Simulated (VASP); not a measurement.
# Ba5Na4Al2O10 in VASP: further runs

Runs on Ba5Na4Al2O10. Level: PBE. Tasks: single point.

Program: VASP 6.6.1. These are calculated values, not measurements. Logs are shortened: lines on timing, memory, paths and dates and some standing lists are left out, and cuts for length are marked.

**1. The cell of the first run**

The cell holds a disordered packing, 21 atoms: a = 6.933 Å, b = 7.215 Å, c = 6.739 Å, α = 90.92°, β = 88.87°, γ = 91.24°.

**2. Single point, PBE**

File INCAR:

```
  PREC = Accurate
  ENCUT = 970
  EDIFF = 1E-6
  ISMEAR = -1
  SIGMA = 0.05
  LREAL = Auto
  LASPH = True
  NELM = 120
  ALGO = Normal
  ISIF = 2
  LWAVE = False
  LCHARG = True
  GGA = PE
  LELF = True
  LVHAR = True
  ISYM = 0
  NBANDS = 92
  GGA_COMPAT = False
```

File KPOINTS:

```
regular mesh
0
Gamma
  1 1 1
```

File POSCAR:

```
Ba5Na4Al2O10
1.0
    6.9327090000     -0.0765500000      0.0671430000
   -0.0765500000      7.2143380000     -0.0554530000
    0.0671430000     -0.0554530000      6.7389310000
Ba O Al Na
5 10 2 4
Direct
    0.7211814267      0.9018568385      0.2549658667
    0.4252207537      0.6588290557      0.8602031169
    0.9526687358      0.6684799529      0.8057730791
    0.4703710649      0.1175497688      0.6608093128
    0.9744779912      0.1235723924      0.6407537166
    0.2427998023      0.0763964619      0.3575022664
    0.6560043176      0.3951359497      0.8588925122
    0.1311770305      0.4374684300      0.5559034983
    0.4446559479      0.5634518918      0.3002539369
    0.2027353159      0.8157295300      0.5945243233
    0.6854405225      0.8184434391      0.6346479302
    0.7296981625      0.2283297962      0.3775617303
    0.4329391177      0.9646762617      0.0171879429
    0.0902942624      0.7134192788      0.1929523557
    0.9982405473      0.0306999866     -0.0011042491
    0.1989597874      0.9463312642      0.1422687294
    0.2185995945      0.6321862711      0.4142722626
    0.7289259129      0.4576792401      0.1664374386
    0.0380181402      0.2841903599      0.2609962257
    0.4565051448      0.2635030099      0.1565886203
    0.6611659905      0.5135784759      0.5329821301
```

Potentials or basis: VASP PAW PBE potentials, release 64 (Ba_sv, O, Al, Na_sv).

Started as:

```sh
$ cat potpaw_PBE.64/Ba_sv/POTCAR potpaw_PBE.64/O/POTCAR potpaw_PBE.64/Al/POTCAR potpaw_PBE.64/Na_sv/POTCAR > POTCAR
$ mpirun -np 1 vasp_gam > vasp.out
```

OUTCAR:

```text
PREC = Accurate
   ENCUT = 970
   EDIFF = 1E-6
   ISMEAR = -1
   LREAL = Auto
   LASPH = True
   NELM = 120
   ISIF = 2
   GGA = PE
   ISYM = 0

 ion  position               nearest neighbor table
   1  0.721  0.902  0.255-  12 2.48  13 2.64  11 2.64  15 2.72  14 2.94   9 3.09  18 3.25  20 3.31
                            16 3.39   5 3.51   4 3.57  16 3.74   2 3.78   3 3.79   3 4.44   4 4.70
   2  0.425  0.659  0.860-  13 2.43   7 2.51  11 2.60  10 2.67  21 2.91   9 3.06  16 3.21  14 3.22
                             8 3.29   3 3.31  17 3.36   4 3.60   3 3.67   1 3.78  17 3.98   4 4.13
   3  0.953  0.668  0.806-  10 2.46  11 2.48   8 2.66  14 2.81   7 2.84  15 2.91  21 2.95  17 3.20
                            18 3.24   2 3.31  16 3.45   5 3.48   2 3.67   1 3.79   5 4.07   1 4.44
   4  0.470  0.118  0.661-   6 2.62  11 2.65  13 2.66   7 2.71  12 2.71  10 2.87  21 3.24   5 3.44
                             5 3.49   1 3.57   2 3.60  16 3.92   2 4.13   1 4.70
   5  0.974  0.124  0.641-  15 2.52   8 2.56  12 2.61   6 2.66  10 2.77  19 2.85  11 2.95   7 3.29
                             4 3.44   3 3.48   4 3.49   1 3.51  16 3.88  16 3.99   3 4.07
   6  0.243  0.076  0.358-  16 1.74   4 2.62   5 2.66
   7  0.656  0.395  0.859-   2 2.51   4 2.71   3 2.84   5 3.29
   8  0.131  0.437  0.556-  17 1.80   5 2.56   3 2.66   2 3.29
   9  0.445  0.563  0.300-  17 1.81   2 3.06   1 3.09
  10  0.203  0.816  0.595-  17 1.79   3 2.46   2 2.67   5 2.77   4 2.87
  11  0.685  0.818  0.635-   3 2.48   2 2.60   1 2.64   4 2.65   5 2.95
  12  0.730  0.228  0.378-   1 2.48   5 2.61   4 2.71
  13  0.433  0.965  0.017-  16 1.82   2 2.43   1 2.64   4 2.66
  14  0.090  0.713  0.193-  16 1.86  17 1.86   3 2.81   1 2.94   2 3.22
  15  0.998  0.031  0.999-  16 1.83   5 2.52   1 2.72   3 2.91
  16  0.199  0.946  0.142-   6 1.74  13 1.82  15 1.83  14 1.86  17 2.94   2 3.21   1 3.39   3 3.45
                             1 3.74   5 3.88   4 3.92   5 3.99
  17  0.219  0.632  0.414-  10 1.79   8 1.80   9 1.81  14 1.86  16 2.94   3 3.20   2 3.36   2 3.98

  18  0.729  0.458  0.166-   3 3.24   1 3.25
  19  0.038  0.284  0.261-   5 2.85
  20  0.457  0.264  0.157-   1 3.31
  21  0.661  0.514  0.533-   2 2.91   3 2.95   4 3.24

IMPORTANT INFORMATION: All symmetrisations will be switched off!
NOSYMM: (Re-)initialisation of all symmetry stuff for point group C_1.

----------------------------------------------------------------------------------------

                                     Primitive cell

  volume of cell :     336.9542

  direct lattice vectors                    reciprocal lattice vectors
     6.932709000 -0.076550000  0.067143000     0.144274342  0.001519915 -0.001424963
    -0.076550000  7.214338000 -0.055453000     0.001519915  0.138637637  0.001125671
     0.067143000 -0.055453000  6.738931000    -0.001424963  0.001125671  0.148414949

  length of vectors
     6.933456725  7.214957222  6.739493619     0.144289384  0.138650538  0.148426058

  position of ions in fractional coordinates (direct lattice)
     0.721181427  0.901856839  0.254965867
     0.425220754  0.658829056  0.860203117
     0.952668736  0.668479953  0.805773079
     0.470371065  0.117549769  0.660809313
     0.974477991  0.123572392  0.640753717
     0.242799802  0.076396462  0.357502266
[... 13 lines left out ...]
     0.456505145  0.263503010  0.156588620
     0.661165991  0.513578476  0.532982130

  ion indices of the primitive-cell ions
   primitive index   ion index
                 1           1
                 2           2
                 3           3
                 4           4
                 5           5
                 6           6
[... 13 lines left out ...]
                20          20
                21          21

----------------------------------------------------------------------------------------

 KPOINTS: regular mesh

Automatic generation of k-mesh.
 Grid dimensions read from file:
 generate k-points for:    1    1    1

 Generating k-lattice:

  Cartesian coordinates                     Fractional coordinates (reciprocal lattice)
     0.144274342  0.001519915 -0.001424963     1.000000000 -0.000000000  0.000000000
     0.001519915  0.138637637  0.001125671     0.000000000  1.000000000  0.000000000
    -0.001424963  0.001125671  0.148414949     0.000000000  0.000000000  1.000000000

  Length of vectors
     0.144289384  0.138650538  0.148426058

  Shift w.r.t. Gamma in fractional coordinates (k-lattice)
     0.000000000  0.000000000  0.000000000

 Subroutine IBZKPT returns following result:
 ===========================================

 Found      1 irreducible k-points:

 Following reciprocal coordinates:
            Coordinates               Weight
  0.000000  0.000000  0.000000      1.000000
   k-points           NKPTS =      1   k-points in BZ     NKDIM =      1   number of bands    NBANDS=     92
   number of dos      NEDOS =    301   number of ions     NIONS =     21
   total plane-waves  NPLWV = 392000
   dimension x,y,z NGX =    70 NGY =   80 NGZ =   70
   dimension x,y,z NGXF=   140 NGYF=  160 NGZF=  140
   ions per type =               5  10   2   4
   NGX,Y,Z   is equivalent  to a cutoff of  16.78, 18.43, 17.27 a.u.
   NGXF,Y,Z  is equivalent  to a cutoff of  33.57, 36.87, 34.53 a.u.
 SYSTEM =  unknown system
   PREC   = accura    normal or accurate (medium, high low for compatibility)
   ISTART =      0    job   : 0-new  1-cont  2-samecut
   ICHARG =      2    charge: 1-file 2-atom 10-const
   ISPIN  =      1    spin polarized calculation?
   LNONCOLLINEAR =      F non collinear calculations
   LSORBIT =      F    spin-orbit coupling
   LASPH  =      T    aspherical Exc in radial PAW
   ENCUT  =  970.0 eV  71.29 Ry    8.44 a.u.  17.61 18.32 17.11*2*pi/ulx,y,z
   NELM   =    120;   NELMIN=  2; NELMDL= -5     # of ELM steps
   EDIFF  = 0.1E-05   stopping-criterion for ELM
   LREAL  =      T    real-space projection
   EDIFFG = 0.1E-04   stopping-criterion for IOM
   NSW    =      0    number of steps for IOM
   IBRION =     -1    ionic relax: 0-MD 1-quasi-New 2-CG
   NFREE  =      0    steps in history (QN), initial steepest desc. (CG)
   ISIF   =      2    stress and relaxation
   ISYM   =      0    0-nonsym 1-usesym 2-fastsym
   POTIM  = 0.5000    time-step for ionic-motion
   TEBEG  =    0.0;   TEEND  =   0.0 temperature during run
   PSTRESS=    0.0 pullay stress
   NELECT =     152.0000    total number of electrons
   NUPDOWN=      -1.0000    fix difference up-down
   EMIN   =  10.00;   EMAX   =-10.00  energy-range for DOS
   EFERMI =   0.00;   METHOD = LEGACY
   ISMEAR =    -1;   SIGMA  =   0.05  broadening in eV -4-tet -1-fermi 0-gaus
   EFERMI_NEDOS =   21; number of points for ismear=-14 and -15
   IALGO  =     38    algorithm
   IMIX   =      4    mixing-type and parameters
     AMIX     =   0.40;   BMIX     =  1.00
     AMIX_MAG =   1.60;   BMIX_MAG =  1.00
  volume/ion in A,a.u.               =      16.05       108.28
  Fermi-wavevector in a.u.,A,eV,Ry     =   1.255545  2.372637 21.448142  1.576394
  Thomas-Fermi vector in A             =   2.389297
   LORBIT       =      0    0 simple, 1 ext, 2 COOP (PROOUT), +10 PAW based schemes
   GGA     = PE    functional components
   LHFCALC =     F    Hartree Fock is set to
   AEXX    =    0.0000 exact exchange contribution
   IVDW    =     0    specifies the selected vdW correction
   LEPSILON=     F    determine dielectric tensor
   LRPA    =     F    only Hartree local field effects (RPA)
 non-spin polarized calculation
  energy-cutoff  :      970.00
  volume of cell :      336.95
 maximum number of plane-waves:     11565
 NGX is ok and might be reduce to    70
   NGX = 35   NGY = 37   NGZ = 35

 number of electron     151.9999999 magnetization

 Free energy of the ion-electron system (eV)
  ---------------------------------------------------
  ext. energy  EPLUGINS =         0.00000000
  ---------------------------------------------------
  free energy    TOTEN  =      -115.41243842 eV

  energy without entropy =     -115.41243841  energy(sigma->0) =     -115.41243841

 E-fermi :   3.7393     XC(G=0):  -9.6572

 val. band max:        2.6802813302   @ k =   0.0000   0.0000   0.0000
 cond. band min:       4.7993304036   @ k =   0.0000   0.0000   0.0000
 fundamental gap:      2.1190490733
 Fermi energy:         3.7392962026

 k-point     1 :       0.0000    0.0000    0.0000
  band No.  band energies     occupation
      1     -48.9341      2.00000
      2     -48.3012      2.00000
      3     -48.1813      2.00000
      4     -47.9283      2.00000
      5     -23.5737      2.00000
      6     -23.4331      2.00000
[... 80 lines left out ...]
     87       8.3109      0.00000
     88       8.4568      0.00000
 [bands above 88 left out]

------------------------ aborting loop because EDIFF is reached ----------------------------------------

  FORCE on cell =-STRESS in cart. coord.  units (eV):
  Direction    XX          YY          ZZ          XY          YZ          ZX
  --------------------------------------------------------------------------------------
  -------------------------------------------------------------------------------------
  Total       14.8999592     15.1589829     15.6703091     -2.0031270      1.4709141      0.4501290
  in kB       70.8475340     72.0791606     74.5104559     -9.5246307      6.9940214      2.1403099
  external PRESSURE =      72.4790502 kB  Pullay stress =       0.0000000 kB

 VOLUME and BASIS-vectors are now :
 -----------------------------------------------------------------------------
  energy-cutoff  :      970.00
  volume of cell :      336.95
      direct lattice vectors                 reciprocal lattice vectors
     6.932709000 -0.076550000  0.067143000     0.144274342  0.001519915 -0.001424963
    -0.076550000  7.214338000 -0.055453000     0.001519915  0.138637637  0.001125671
     0.067143000 -0.055453000  6.738931000    -0.001424963  0.001125671  0.148414949

 POSITION                                       TOTAL-FORCE (eV/Angst)
 -----------------------------------------------------------------------------------
      4.94782      6.43696      1.71661        -0.320717      0.123449     -0.579507
      2.95525      4.67276      5.78887        -0.456411     -0.577363     -0.153146
      6.60751      4.70503      5.45694        -0.358596      0.060140      0.715709
      3.29632      0.77539      4.47821        -0.365812      0.055049     -0.389410
      6.78934      0.78137      4.37657         0.059159      0.003913      0.744341
      1.70142      0.51274      2.42125        -0.151931      0.741831     -0.795629
[... 13 lines left out ...]
      3.15516      1.85737      1.07128        -0.183039     -0.257772      0.323659
      4.58014      3.62496      3.60764        -0.098730     -0.633494     -0.104703
 -----------------------------------------------------------------------------------
    total drift:                               -0.086014      0.070627      0.033823

  FREE ENERGIE OF THE ION-ELECTRON SYSTEM (eV)
  ---------------------------------------------------
  free  energy   TOTEN  =      -115.4124384158 eV

  energy  without entropy=     -115.4124384131  energy(sigma->0) =     -115.41243841
```

Wall time 3 min (1 thread of Intel Xeon Platinum 8375C at 2.90GHz (Ice Lake), shared host); peak memory 0.76 GiB.

Results:

* Free energy: -115.4124 eV
* Pressure: 7.2 GPa
* Largest force: 1.408 eV/Å

Forces on the atoms (eV/Å):
```
Ba  -0.321  0.123 -0.580
Ba  -0.456 -0.577 -0.153
Ba  -0.359  0.060  0.716
Ba  -0.366  0.055 -0.389
Ba   0.059  0.004  0.744
O   -0.152  0.742 -0.796
O    0.281  0.237 -0.237
O   -0.197  0.758 -0.060
O   -0.169  0.462 -0.261
O    0.156 -1.110  0.335
O    0.286  0.040  0.052
O   -0.062 -0.102  0.230
O   -0.756  0.155  0.479
O    0.091 -0.468  0.295
O    1.070 -0.250  0.881
Al  -0.378  0.459 -0.159
Al   1.163  0.052 -0.598
Na   0.220  0.051 -0.224
Na   0.170  0.201 -0.495
Na  -0.183 -0.258  0.324
Na  -0.099 -0.633 -0.105
```

Stress tensor (GPa, compression positive):
```
 7.08 -0.95  0.21
-0.95  7.21  0.70
 0.21  0.70  7.45
```

Caveat: the k points lie up to 0.93 Å⁻¹ apart; the atoms stand as in a frame of molecular dynamics; spin-orbit coupling is left out, which moves the levels of the heavy elements.

**3. Single point, PBE**

File INCAR:

```
SYSTEM = Ba5Na4Al2O10
ALGO = Normal ; EDIFF = 1E-6
ENCUT = 970 ; GGA = PE
GGA_COMPAT = .FALSE. ; ISIF = 2
ISMEAR = -1 ; ISYM = 0
LASPH = .TRUE. ; LCHARG = .FALSE.
LREAL = Auto ; LWAVE = .FALSE.
NBANDS = 92 ; NELM = 120
PREC = Accurate ; SIGMA = 0.293
```

File KPOINTS:

```
k-points
0
G
  1 1 1
  0 0 0
```

File POSCAR:

```
Ba5Na4Al2O10
1.0
    6.9327090000     -0.0765500000      0.0671430000
   -0.0765500000      7.2143380000     -0.0554530000
    0.0671430000     -0.0554530000      6.7389310000
Ba O Al Na
5 10 2 4
Direct
    0.6150933033     -0.0413476027      0.1733905484
    0.3546791975      0.6722453053      0.9091150798
    0.8163477450      0.7745997402      0.8073850055
    0.3258506139      0.1505590880      0.7145021021
    0.8614211536      0.2229173349      0.6334411251
    1.1200166134      0.3426969221      0.2956405544
    0.5525827183      0.4785866686      0.8016118588
    0.0717183295      0.6399719672      0.5750643510
    0.4061409664      0.7152554340      0.2996838129
    0.0734362523      0.9704577132      0.4045301935
    0.5304947298      0.9018357732      0.7362039308
    0.5929434447      0.2221334523      0.4180474566
    0.3565404791      0.0765576794      0.1090076684
    0.0104406703      0.6499732441      0.1174407259
   -0.0240887723      0.0750859386      0.9380617093
    0.1024317535      0.0878576163      0.2023585630
    0.1566876275      0.7176828051      0.3603933899
    0.8638626099      0.5587173030      0.3776673516
    0.0270212727      0.4253587004      0.9233216851
    0.5409699234      0.3793132959      1.1522925100
    0.4669610177      0.5037985114      0.5046233557
```

Potentials or basis: VASP PAW PBE potentials, release 64 (Ba_sv, O, Al, Na_sv).

Started as:

```sh
$ cat potpaw_PBE.64/Ba_sv/POTCAR potpaw_PBE.64/O/POTCAR potpaw_PBE.64/Al/POTCAR potpaw_PBE.64/Na_sv/POTCAR > POTCAR
$ mpirun -np 1 vasp_gam > vasp.out
```

Run time: 2 min. Hardware: 1 thread of AMD EPYC 9R45 (Zen 5), shared host; peak memory 0.73 GiB.

It converged, with:

* Free energy: -108.1473 eV
* Pressure: 13.5 GPa
* Largest force: 6.960 eV/Å

Forces in eV/Å, atoms in the order of the input:
```
Ba   4.184 -0.478  2.791
Ba  -5.234  3.226  1.347
Ba   3.125 -1.345 -0.342
Ba   0.318 -0.048 -0.678
Ba  -0.879 -0.061 -2.013
O   -0.729 -1.990 -0.125
O    3.879 -3.911 -0.496
O   -0.160 -1.514  3.462
O   -0.417 -1.032  0.163
O   -0.769 -3.057  2.652
O    0.017  1.144 -0.799
O    0.464  0.583  0.655
O   -5.011  1.939 -1.997
O    0.170  2.001  1.401
O    0.383  0.598  2.043
Al   2.487  4.855 -4.323
Al   1.321  1.774 -3.559
Na  -1.822 -1.542 -0.942
Na   0.056 -0.580  1.562
Na  -0.714 -0.363 -0.442
Na  -0.669 -0.197 -0.361
```

Stress tensor (GPa, compression positive):
```
15.29 -3.84 -0.61
-3.84 14.88 -2.11
-0.61 -2.11 10.45
```

Levels at points of the mesh, in eV from the Fermi level:
| k point | band 72 | band 73 | band 74 | band 75 | band 76 | band 77 | band 78 | band 79 | band 80 | band 81 |
| --- | --- | --- | --- | --- | --- | --- | --- | --- | --- | --- |
| (0.00, 0.00, 0.00) | -1.89 | -1.74 | -1.62 | -1.28 | -0.90 | 0.77 | 1.99 | 2.32 | 2.50 | 2.69 |

Caveat: the k points lie up to 0.93 Å⁻¹ apart; the atoms stand as in a frame of molecular dynamics; spin-orbit coupling is left out, which moves the levels of the heavy elements.

(Part 1 of 2 ends here.)

Follow-up:

There is a fault in the input of the VASP runs behind these results. LREAL evaluates the projectors on a real-space grid. That approximation is meant to save time in large cells, and LREAL = .FALSE. avoids its error.

Each run in the table below was done again with the change shown and all else as before.

| run | change | quantity | first run | second run |
| --- | --- | --- | --- | --- |
| step 2: Ba5Na4Al2O10, PBE, 1×1×1 mesh, SIGMA 0.05, LELF .TRUE., LVHAR .TRUE. | LREAL Auto → .FALSE. | pressure (GPa) | 7.25 | 7.37 |
| step 3: Ba5Na4Al2O10, PBE, 1×1×1 mesh, SIGMA 0.293 | LREAL Auto → .FALSE. | pressure (GPa) | 13.54 | 13.65 |

The values in the table hardly move, which could only be known by checking.

All runs used VASP 6.6.1, the later ones in a build with local bug fixes that don't change this comparison. The second runs took 116 s to 120 s each on one core of an Intel Xeon, on a shared host.
